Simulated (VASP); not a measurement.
## CsTi: a set of VASP runs

Several jobs on CsTi at one level. The steps: relaxation of the start cell, second relaxation and reference run. The cell is invented: other elements were put on sites of a known structure type. It may not be a known or stable phase.

Main program and level: VASP 6.6.1; PBE; plane waves and PAW (Cs_sv, Ti_sv); invented cell.

The structure was built from a prototype and need not be the compound's stable phase.

## (1) The structure

Before any relaxation, the start is as follows. It takes space group Fm-3m (No. 225, cubic). Conventional cell: a = 6.019 Å, b = 6.019 Å, c = 6.019 Å, α = 90.00°, β = 90.00°, γ = 90.00°. Nearest to Cs lie 6 Ti at 3.01 Å. Nearest to Ti lie 6 Cs at 3.01 Å. Farther neighbours are not listed.

Structure file:

```xyz
2
Lattice="0.0000 3.0096 3.0096 3.0096 0.0000 3.0096 3.0096 3.0096 0.0000" Properties=species:S:1:pos:R:3 pbc="T T T"
Cs    0.0000    0.0000    0.0000
Ti    3.0096    3.0096    3.0096
```

## (2) Relaxation of the start cell

The start need not lie at this functional's minimum. ISIF = 3 frees volume, shape and positions, and EDIFFG sets the threshold on forces and stress at which the search stops. PBE, the usual starting point, adds the gradient of the density.

INCAR reads:

```
SYSTEM = CsTi
PREC = Accurate
ENCUT = 400
EDIFF = 1E-06
NELM = 100
ISMEAR = -1
SIGMA = 0.05
LREAL = .FALSE.
ALGO = Normal
GGA = PE
LORBIT = 11
LWAVE = .FALSE.
LCHARG = .FALSE.
IBRION = 2
NSW = 60
ISIF = 3
EDIFFG = -0.01
```

POSCAR reads:

```
CsTi
1.0
    0.0000000000      3.0095975000      3.0095975000
    3.0095975000      0.0000000000      3.0095975000
    3.0095975000      3.0095975000      0.0000000000
Cs Ti
1 1
Direct
    0.0000000000      0.0000000000      0.0000000000
    0.5000000000      0.5000000000      0.5000000000
```

KPOINTS reads:

```
Automatic mesh
0
Gamma
7 7 7
0 0 0
```

The projector-augmented-wave data sets are Cs_sv and Ti_sv (PBE family, release 64).

Started as:

```bash
$ mpirun -np 1 vasp_std
```

What it wrote:

```text
[banner, memory and clock lines left out]
running    1 mpi-ranks, on    1 nodes
 distrk:  each k-point on    1 cores,    1 groups
 distr:  one band on    1 cores,    1 groups

 POSCAR found type information on POSCAR CsTi
 POSCAR found :  2 types and       2 ions
 LDA part: xc-table for (Slater+PW92), standard interpolation
 POSCAR, INCAR and KPOINTS ok, starting setup
 FFT: planning ... GRIDC
 FFT: planning ... GRID_SOFT
 FFT: planning ... GRID
 WAVECAR not read
 entering main loop
       N       E                     dE             d eps       ncg     rms          rms(c)
DAV:   1     0.164581073527E+03    0.16458E+03   -0.99784E+03   560   0.129E+03
DAV:   2     0.150745500387E+02   -0.14951E+03   -0.14748E+03   614   0.341E+02
DAV:   3    -0.337235530287E+01   -0.18447E+02   -0.18223E+02  1102   0.102E+02
DAV:   4    -0.419966277888E+01   -0.82731E+00   -0.81343E+00   644   0.187E+01
DAV:   5    -0.425610424261E+01   -0.56441E-01   -0.54409E-01   886   0.363E+00    0.601E+00
DAV:   6    -0.416396847330E+01    0.92136E-01   -0.18416E+01   728   0.259E+01    0.568E+00
DAV:   7    -0.348742736212E+01    0.67654E+00   -0.73105E+00   698   0.160E+01    0.144E+00
DAV:   8    -0.346435302321E+01    0.23074E-01   -0.37967E-01   620   0.414E+00    0.463E-01
DAV:   9    -0.346418179784E+01    0.17123E-03   -0.40152E-02   734   0.149E+00    0.263E-01
DAV:  10    -0.346466595142E+01   -0.48415E-03   -0.29516E-03   662   0.454E-01    0.410E-02
DAV:  11    -0.346455233411E+01    0.11362E-03   -0.49799E-04   782   0.198E-01    0.527E-02
DAV:  12    -0.346454948883E+01    0.28453E-05   -0.61288E-05   614   0.588E-02    0.174E-02
DAV:  13    -0.346454839145E+01    0.10974E-05   -0.77365E-06   740   0.192E-02    0.626E-03
DAV:  14    -0.346454919403E+01   -0.80259E-06   -0.80837E-07   346   0.863E-03
|                                                                             |
|           W    W    AA    RRRRR   N    N  II  N    N   GGGG   !!!           |
|           W    W   A  A   R    R  NN   N  II  NN   N  G    G  !!!           |
|           W    W  A    A  R    R  N N  N  II  N N  N  G       !!!           |
|           W WW W  AAAAAA  RRRRR   N  N N  II  N  N N  G  GGG   !            |
|           WW  WW  A    A  R   R   N   NN  II  N   NN  G    G                |
|           W    W  A    A  R    R  N    N  II  N    N   GGGG   !!!           |
|                                                                             |
|     Your highest band is occupied at some k-points! Unless you are          |
|     performing a calculation for an insulator or semiconductor, without     |
|     unoccupied bands, you have included TOO FEW BANDS!! Please increase     |
|     the parameter NBANDS in file INCAR to ensure that the highest band      |
|     is unoccupied at all k-points. It is always recommended to include      |
|     a few unoccupied bands to accelerate the convergence of                 |
|     molecular-dynamics runs (even for insulators or semiconductors),        |
|     since the presence of unoccupied bands improves wavefunction            |
|     prediction and helps to suppress 'band-crossings'.                      |
|                                                                             |

   1 F= -.34645492E+01 E0= -.34368639E+01  d E =-.346455E+01
 curvature:   0.00 expect dE= 0.000E+00 dE for cont linesearch  0.000E+00
 trial: gam= 0.00000 g(F)=  0.359E-58 g(S)=  0.294E+00 ort = 0.000E+00 (trialstep = 0.100E+01)
 search vector abs. value=  0.294E+00
 bond charge predicted
       N       E                     dE             d eps       ncg     rms          rms(c)
DAV:   1    -0.106710236066E+02   -0.72065E+01   -0.13492E+02   728   0.131E+02    0.204E+01
DAV:   2    -0.995292268479E+01    0.71810E+00   -0.17508E+02   752   0.851E+01    0.110E+01
DAV:   3    -0.411355999052E+01    0.58394E+01   -0.18641E+01   710   0.333E+01    0.430E+00
DAV:   4    -0.469124923783E+01   -0.57769E+00   -0.20677E+01   714   0.206E+01    0.734E+00
DAV:   5    -0.369023273906E+01    0.10010E+01   -0.13511E+01   698   0.198E+01    0.180E+00
DAV:   6    -0.366977795256E+01    0.20455E-01   -0.74896E-01   656   0.555E+00    0.586E-01
DAV:   7    -0.373195630937E+01   -0.62178E-01   -0.29880E-01   722   0.278E+00    0.148E+00
DAV:   8    -0.370690329327E+01    0.25053E-01   -0.78151E-02   740   0.172E+00    0.857E-01
DAV:   9    -0.369171015658E+01    0.15193E-01   -0.78127E-02   734   0.172E+00    0.179E-01
DAV:  10    -0.369161714345E+01    0.93013E-04   -0.13736E-03   694   0.295E-01    0.114E-01
DAV:  11    -0.369138158892E+01    0.23555E-03   -0.28591E-03   734   0.291E-01    0.270E-02
DAV:  12    -0.369137549332E+01    0.60956E-05   -0.61454E-05   638   0.585E-02    0.164E-02
DAV:  13    -0.369137041554E+01    0.50778E-05   -0.23637E-05   722   0.233E-02    0.539E-03
DAV:  14    -0.369136968339E+01    0.73215E-06   -0.45848E-06   550   0.134E-02
|                                                                             |
|           W    W    AA    RRRRR   N    N  II  N    N   GGGG   !!!           |
|           W    W   A  A   R    R  NN   N  II  NN   N  G    G  !!!           |
|           W    W  A    A  R    R  N N  N  II  N N  N  G       !!!           |
|           W WW W  AAAAAA  RRRRR   N  N N  II  N  N N  G  GGG   !            |
|           WW  WW  A    A  R   R   N   NN  II  N   NN  G    G                |
|           W    W  A    A  R    R  N    N  II  N    N   GGGG   !!!           |
|                                                                             |
|     Your highest band is occupied at some k-points! Unless you are          |
|     performing a calculation for an insulator or semiconductor, without     |
|     unoccupied bands, you have included TOO FEW BANDS!! Please increase     |
|     the parameter NBANDS in file INCAR to ensure that the highest band      |
|     is unoccupied at all k-points. It is always recommended to include      |
|     a few unoccupied bands to accelerate the convergence of                 |
|     molecular-dynamics runs (even for insulators or semiconductors),        |
|     since the presence of unoccupied bands improves wavefunction            |
|     prediction and helps to suppress 'band-crossings'.                      |
|                                                                             |

   2 F= -.36913697E+01 E0= -.36635597E+01  d E =-.226820E+00
[...]
|     Your highest band is occupied at some k-points! Unless you are          |
[...]
3 F= -.38572080E+01 E0= -.38262528E+01  d E =-.392659E+00
[...]
|     Your highest band is occupied at some k-points! Unless you are          |
[...]
4 F= -.38702937E+01 E0= -.38147119E+01  d E =-.405745E+00
[...]
5 F= -.39144320E+01 E0= -.38754876E+01  d E =-.449883E+00
 curvature:  -1.19 expect dE=-0.282E-02 dE for cont linesearch -0.282E-02
 ZBRENT: interpolating
 opt :   4.1937  next Energy=    -3.922198 (dE=-0.458E+00)
 bond charge predicted
       N       E                     dE             d eps       ncg     rms          rms(c)
DAV:   1    -0.541906221070E+01   -0.15046E+01   -0.26546E+01   722   0.502E+01    0.947E+00
DAV:   2    -0.595756394312E+01   -0.53850E+00   -0.48626E+01   740   0.364E+01    0.775E+00
DAV:   3    -0.394593989055E+01    0.20116E+01   -0.11144E+01   722   0.173E+01    0.184E+00
DAV:   4    -0.401548612799E+01   -0.69546E-01   -0.29065E+00   746   0.642E+00    0.226E+00
DAV:   5    -0.391467518868E+01    0.10081E+00   -0.13000E+00   716   0.550E+00    0.519E-01
DAV:   6    -0.391801193236E+01   -0.33367E-02   -0.48796E-02   686   0.887E-01    0.493E-01
DAV:   7    -0.391843072502E+01   -0.41879E-03   -0.49503E-03   742   0.281E-01    0.619E-01
DAV:   8    -0.391889135270E+01   -0.46063E-03   -0.24729E-02   698   0.101E+00    0.191E-01
DAV:   9    -0.391971683561E+01   -0.82548E-03   -0.21494E-02   746   0.607E-01    0.158E-01
DAV:  10    -0.391973380611E+01   -0.16970E-04   -0.46951E-04   668   0.127E-01    0.128E-01
DAV:  11    -0.391949114267E+01    0.24266E-03   -0.26315E-03   728   0.257E-01    0.229E-02
DAV:  12    -0.391950223496E+01   -0.11092E-04   -0.95161E-05   722   0.475E-02    0.244E-02
DAV:  13    -0.391950156026E+01    0.67470E-06   -0.52812E-06   484   0.128E-02
|                                                                             |
|           W    W    AA    RRRRR   N    N  II  N    N   GGGG   !!!           |
|           W    W   A  A   R    R  NN   N  II  NN   N  G    G  !!!           |
|           W    W  A    A  R    R  N N  N  II  N N  N  G       !!!           |
|           W WW W  AAAAAA  RRRRR   N  N N  II  N  N N  G  GGG   !            |
|           WW  WW  A    A  R   R   N   NN  II  N   NN  G    G                |
|           W    W  A    A  R    R  N    N  II  N    N   GGGG   !!!           |
|                                                                             |
|     Your highest band is occupied at some k-points! Unless you are          |
|     performing a calculation for an insulator or semiconductor, without     |
|     unoccupied bands, you have included TOO FEW BANDS!! Please increase     |
|     the parameter NBANDS in file INCAR to ensure that the highest band      |
|     is unoccupied at all k-points. It is always recommended to include      |
|     a few unoccupied bands to accelerate the convergence of                 |
|     molecular-dynamics runs (even for insulators or semiconductors),        |
|     since the presence of unoccupied bands improves wavefunction            |
|     prediction and helps to suppress 'band-crossings'.                      |
|                                                                             |

   6 F= -.39195016E+01 E0= -.38760592E+01  d E =-.454952E+00
 curvature:  -3.28 expect dE=-0.106E-07 dE for cont linesearch -0.106E-07
 trial: gam= 0.00000 g(F)=  0.787E-59 g(S)=  0.323E-08 ort =-0.308E-04 (trialstep = 0.164E+01)
 search vector abs. value=  0.333E-08
 reached required accuracy - stopping structural energy minimisation
```

The job ended after 80 s (1 MPI rank of Intel Xeon Platinum 8488C (Sapphire Rapids), shared host; peak memory 0.16 GiB).

The logs omit lines about the potential files and the build; timing stands in the text.

Parts of OUTCAR (step 2):

```text
ion  position               nearest neighbor table
   1  0.000  0.000  0.000-   2 3.01   2 3.01   2 3.01   2 3.01   2 3.01   2 3.01
   2  0.500  0.500  0.500-   1 3.01   1 3.01   1 3.01   1 3.01   1 3.01   1 3.01

  LATTYP: Found a face centered cubic cell.
 ALAT       =     6.0191950000

 Subroutine GETGRP returns: Found 48 space group operations
 (whereof 48 operations were pure point group operations)

The static configuration has the point symmetry O_h .

 Found     20 irreducible k-points:

   k-points           NKPTS =     20   k-points in BZ     NKDIM =     20   number of bands    NBANDS=     14

   dimension x,y,z NGX =    28 NGY =   28 NGZ =   28
   dimension x,y,z NGXF=    56 NGYF=   56 NGZF=   56

   ENCUT  =  400.0 eV  29.40 Ry    5.42 a.u.   6.94  6.94  6.94*2*pi/ulx,y,z

   NELECT =      21.0000    total number of electrons

 k-points in reciprocal lattice and weights: Automatic mesh
   0.00000000  0.00000000  0.00000000       0.003
   0.14285714  0.00000000  0.00000000       0.023
   0.28571429  0.00000000  0.00000000       0.023
   0.42857143  0.00000000  0.00000000       0.023
   0.14285714  0.14285714  0.00000000       0.017
   0.28571429  0.14285714  0.00000000       0.070
   0.42857143  0.14285714  0.00000000       0.070
  -0.42857143  0.14285714  0.00000000       0.070
  -0.28571429  0.14285714  0.00000000       0.070
[...]
-0.42857143  0.42857143  0.14285714       0.070
  -0.28571429  0.42857143  0.14285714       0.070

 average (electrostatic) potential at core
       1 -49.8966       2 -79.6989

 E-fermi :   2.0662

 k-point     1 :       0.0000    0.0000    0.0000
  band No.  band energies     occupation
    ...
     10       1.8614      1.96727
     11       1.8614      1.96727
     12       1.8614      1.96726
     13       1.9058      1.92226
     14       1.9058      1.92226

 k-point     2 :       0.1429    0.0000    0.0000
  band No.  band energies     occupation
    ...
     10       1.8603      1.96799
     11       1.9333      1.86907
     12       1.9333      1.86902
     13       1.9879      1.65440
     14       1.9879      1.65439

 k-point     3 :       0.2857    0.0000    0.0000
  band No.  band energies     occupation
    ...
      8      -7.0417      2.00000
      9       0.4120      2.00000
     10       1.8839      1.94913
     11       2.1049      0.63159
     12       2.1049      0.63145
     13       2.2054      0.11646
     14       2.2054      0.11646

  Total       -0.0002113     -0.0002113     -0.0002113      0.0000000      0.0000000      0.0000000
  in kB       -0.0035580     -0.0035580     -0.0035580      0.0000000      0.0000000      0.0000000
  external PRESSURE =      -0.0035580 kB  Pullay stress =       0.0000000 kB

  energy-cutoff  :      400.00
  volume of cell :       95.16
      direct lattice vectors                 reciprocal lattice vectors
    -0.000000000  3.623562686  3.623562686    -0.137985746  0.137985746  0.137985746
     3.623562686 -0.000000000  3.623562686     0.137985746 -0.137985746  0.137985746
     3.623562686  3.623562686  0.000000000     0.137985746  0.137985746 -0.137985746

 POSITION                                       TOTAL-FORCE (eV/Angst)
 -----------------------------------------------------------------------------------
      3.62356      7.24713      3.62356         0.000000      0.000000      0.000000
      3.62356      3.62356      3.62356        -0.000000     -0.000000     -0.000000
 -----------------------------------------------------------------------------------
    total drift:                                0.000000      0.000000      0.000000

  FREE ENERGIE OF THE ION-ELECTRON SYSTEM (eV)
  ---------------------------------------------------
  free  energy   TOTEN  =        -3.9195015603 eV

  energy  without entropy=       -3.8326168127  energy(sigma->0) =       -3.87605919

 reached required accuracy - stopping structural energy minimisation

 total charge
# of ion       s       p       d       tot
------------------------------------------
    1        1.869   4.626   0.099   6.594
    2        2.257   5.936   1.869  10.062
--------------------------------------------------
tot          4.126  10.562   1.968  16.656

[... 3 further parts left out ...]
```

CONTCAR:

```
CsTi
   1.00000000000000
    -0.0000000000000000    3.6235626863519319    3.6235626863519315
     3.6235626863519315   -0.0000000000000000    3.6235626863519315
     3.6235626863519315    3.6235626863519319    0.0000000000000000
  Cs              Ti
     1     1
Direct
     1.0000000000000000    0.0000000000000000    1.0000000000000000
     0.5000000000000000    0.5000000000000000    0.5000000000000000
```

This run has no spin polarisation. Its electron count is odd, so without a moment it is a metal by construction. The k-mesh is coarse for a metal. After so large a change of volume the plane waves of the start cell no longer fit, so the final stress carries a basis-set error. The run keeps the 48 symmetry operations of its start, so it cannot find a distortion of lower symmetry.

The steps of the relaxation:

```
step  energy less that of the first step (eV)  largest force (eV/Å)  pressure (GPa)  volume (Å³)
   1                                   0.0000                0.0000            5.93        54.52
   2                                  -0.2268                0.0000            3.06        62.87
   3                                  -0.3927                0.0000            1.14        76.61
   4                                  -0.4057                0.0000           -1.10       109.82
   5                                  -0.4499                0.0000            0.32        89.58
   6                                  -0.4550                0.0000            0.00        95.16
```

| cell as run | before | after | change |
| --- | --- | --- | --- |
| a (Å) | 4.256 | 5.124 | +20.4 % |
| b (Å) | 4.256 | 5.124 | +20.4 % |
| c (Å) | 4.256 | 5.124 | +20.4 % |
| volume (Å³/atom) | 27.26 | 47.58 | +74.5 % |

Final coordinates:

```xyz
2
Lattice="0.0000 3.6236 3.6236 3.6236 0.0000 3.6236 3.6236 3.6236 0.0000" Properties=species:S:1:pos:R:3 pbc="T T T"
Cs    0.0000    0.0000    0.0000
Ti    3.6236    3.6236    3.6236
```

This step gave:

| Item | Value |
| --- | --- |
| electrons | 21 |
| bands | 14 |
| irreducible k-points | 20 |
| symmetry operations | 48 |
| free energy (TOTEN) | -3.920 eV |
| energy at zero smearing | -3.876 eV |
| Fermi energy | 2.066 eV |
| pressure | -3.56e-4 GPa |
| metallic, judged on the points sampled | yes |
| SCF cycles over all ionic steps | 92 |

It ends with forces that vanish by symmetry and a pressure of 0.00 GPa.

## Rerun: too few bands and LASPH was left off

The log of the cell relaxation in step 2 has this warning:

```text
 -----------------------------------------------------------------------------
|                                                                             |
|           W    W    AA    RRRRR   N    N  II  N    N   GGGG   !!!           |
|           W    W   A  A   R    R  NN   N  II  NN   N  G    G  !!!           |
|           W    W  A    A  R    R  N N  N  II  N N  N  G       !!!           |
|           W WW W  AAAAAA  RRRRR   N  N N  II  N  N N  G  GGG   !            |
|           WW  WW  A    A  R   R   N   NN  II  N   NN  G    G                |
|           W    W  A    A  R    R  N    N  II  N    N   GGGG   !!!           |
|                                                                             |
|     Your highest band is occupied at some k-points! Unless you are          |
|     performing a calculation for an insulator or semiconductor, without     |
|     unoccupied bands, you have included TOO FEW BANDS!! Please increase     |
|     the parameter NBANDS in file INCAR to ensure that the highest band      |
|     is unoccupied at all k-points. It is always recommended to include      |
|     a few unoccupied bands to accelerate the convergence of                 |
|     molecular-dynamics runs (even for insulators or semiconductors),        |
|     since the presence of unoccupied bands improves wavefunction            |
|     prediction and helps to suppress 'band-crossings'.                      |
|                                                                             |
 -----------------------------------------------------------------------------
```

With 14 bands, the top one holds electrons at some k points. With no empty band above it, the run can't tell whether further states should hold some too. If they should, the Fermi level and all that follows from it are off.

The input of the same run doesn't set LASPH, which is off by default. Inside the PAW spheres, exchange and correlation then miss part of what the density's non-spherical shape contributes. That usually matters most for d and f shells, such as those of Ti, and VASP doesn't warn of it.

The rerun has more bands and turns LASPH on. Changes to INCAR:

```diff
+KPAR = 2
+NBANDS = 32
+LASPH = .TRUE.
```

KPAR shares the k points among the ranks. Started by `mpirun -np 2 vasp_std`, it ends with:

```text
DAV:  10    -0.392113759154E+01   -0.40328E-05   -0.40281E-06  1520   0.999E-03    0.349E-03
DAV:  11    -0.392113969965E+01   -0.21081E-05   -0.77529E-07  1080   0.325E-03    0.279E-03
DAV:  12    -0.392113939611E+01    0.30353E-06   -0.19113E-07   664   0.275E-03
   6 F= -.39211394E+01 E0= -.38782869E+01  d E =-.456510E+00
 curvature:  -3.06 expect dE=-0.511E-05 dE for cont linesearch -0.511E-05
 trial: gam=-0.00238 g(F)=  0.283E-58 g(S)=  0.167E-05 ort = 0.699E-03 (trialstep = 0.163E+01)
 search vector abs. value=  0.110E-09
 reached required accuracy - stopping structural energy minimisation
```

The runs of the test:

| run | bands | LASPH | volume (Å³/atom) | lattice constant a (Å) | wall time |
| --- | --- | --- | --- | --- | --- |
| first run | 14 | off | 47.578 | 7.247 | 80 s |
| the same again | 14 | off | 47.578 | 7.247 | 34 s |
| test | 24 | on | 47.430 | 7.240 | 54 s |
| rerun | 32 | on | 47.321 | 7.234 | 54 s |

The last step of the series changes these results by at most 0.109 Å³/atom and 0.006 Å, which is about how well the rerun is converged in these settings. The warning on the bands is gone from the rerun's log. The first run was on 1 MPI rank of Intel Xeon Platinum 8488C (Sapphire Rapids), shared host. The new runs used another build of VASP 6.6.1, on 2 MPI ranks of AMD EPYC (Zen 3) in a virtual machine, shared host.

The volume goes from 47.578 to 47.321 Å³/atom (-0.5 %). These values supersede the first ones. Other numbers and conclusions above still rest on the first settings, and may be off too.

(Continued in part 2 of 2.)

[Lines on the potential files, build, host, timing and source positions are cut from VASP's logs without a mark.]

[Logs are printed without paths, hosts, clocks, repeated set-up lines and the standing remarks that a program may print on its own settings, such as how far it seeks lower states.]

[Hosts, paths, dates, database ids (printed as entryN), source tags and the programs' standing remarks are cut or masked in the printed files.]

[In band tables of VASP the shares of atoms and orbitals are scaled to a sum of 1 inside the atoms' spheres.]
